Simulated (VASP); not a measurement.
Wanted: the native input for a VASP 6.6.1 run.

```yaml
Task: single point
Functional: PBE
Potentials_or_basis: VASP PAW PBE potentials, release 64 (Ge_d, Pd)
Cutoff: 520 eV
k_mesh: 4 × 6 × 4
Occupations: gaussian, width 0.15 eV
Spin: no spin polarisation
Further_INCAR_settings: PREC = Normal; LREAL = Auto; ALGO = Fast; EDIFF = 1e-05
```

The structure of GePd lies in POSCAR:

```
GePd
1.0
    5.8668800000      0.0000000000      0.0000000000
    0.0000000000      3.5537800000      0.0000000000
    0.0000000000      0.0000000000      6.3652400000
Ge Pd
4 4
Direct
    0.1850750000      0.7500000000      0.0763860000
    0.3149250000      0.2500000000      0.5763860000
    0.8149250000      0.2500000000      0.9236140000
    0.6850750000      0.7500000000      0.4236140000
    0.5039750000      0.7500000000      0.8100500000
    0.9960250000      0.2500000000      0.3100500000
    0.4960250000      0.2500000000      0.1899500000
    0.0039750000      0.7500000000      0.6899500000
```

The cell was built by a generator and needn't be a form met in nature.

These files were run (other wordings do the same):

INCAR

```
SYSTEM = GePd
PREC = Normal ; ENCUT = 520
EDIFF = 1E-5 ; ISMEAR = 0
SIGMA = 0.15 ; LREAL = Auto
LASPH = .TRUE. ; NELM = 80
ALGO = Fast ; ISIF = 2
LWAVE = .FALSE. ; LCHARG = .FALSE.
GGA = PE
```

KPOINTS

```
Automatic mesh
0
G
  4 6 4
  0 0 0
```

Potentials or basis: VASP PAW PBE potentials, release 64 (Ge_d, Pd).

Run with:

```console
$ cat potpaw_PBE.64/Ge_d/POTCAR potpaw_PBE.64/Pd/POTCAR > POTCAR
$ mpirun -np 1 vasp_std > vasp.out
```

Results of the run:

```yaml
Pressure: -0.1 GPa
Largest_force: 0.031 eV/Å
Band_gap_on_the_k_mesh: none (metal or under the smearing width)
```

It took 63 s on 1 thread of Intel(R) Xeon(R) 6975P-C (Granite Rapids), on a shared host, peak memory 0.28 GiB.

A second look at the settings:

There is a warning in the output of the VASP run above:

```
You have a (more or less) 'small supercell' and for smaller cells
it is recommended to use the reciprocal-space projection scheme!
The real-space optimization is not efficient for small cells and it
is also less accurate ...
Therefore, set LREAL=.FALSE. in the INCAR file.
```

LREAL = Auto evaluates the projectors on a real-space grid. That approximation is meant to save time in large cells, and LREAL = .FALSE. avoids its error.

So the calculation was run again with this line in the INCAR, and nothing else changed:

```
LREAL = .FALSE.
```

The warning no longer appears.

|  | first run | second run |
| --- | --- | --- |
| pressure (GPa) | -0.10 | -0.09 |
| largest force on an atom (eV/Å) | 0.031 | 0.023 |

Here the changes are small in absolute terms, which could only be known by checking.

Both runs used VASP 6.6.1, the later one in a build with local bug fixes. The second took 108 s on one core of an Intel Xeon 6975P-C, on a shared host.
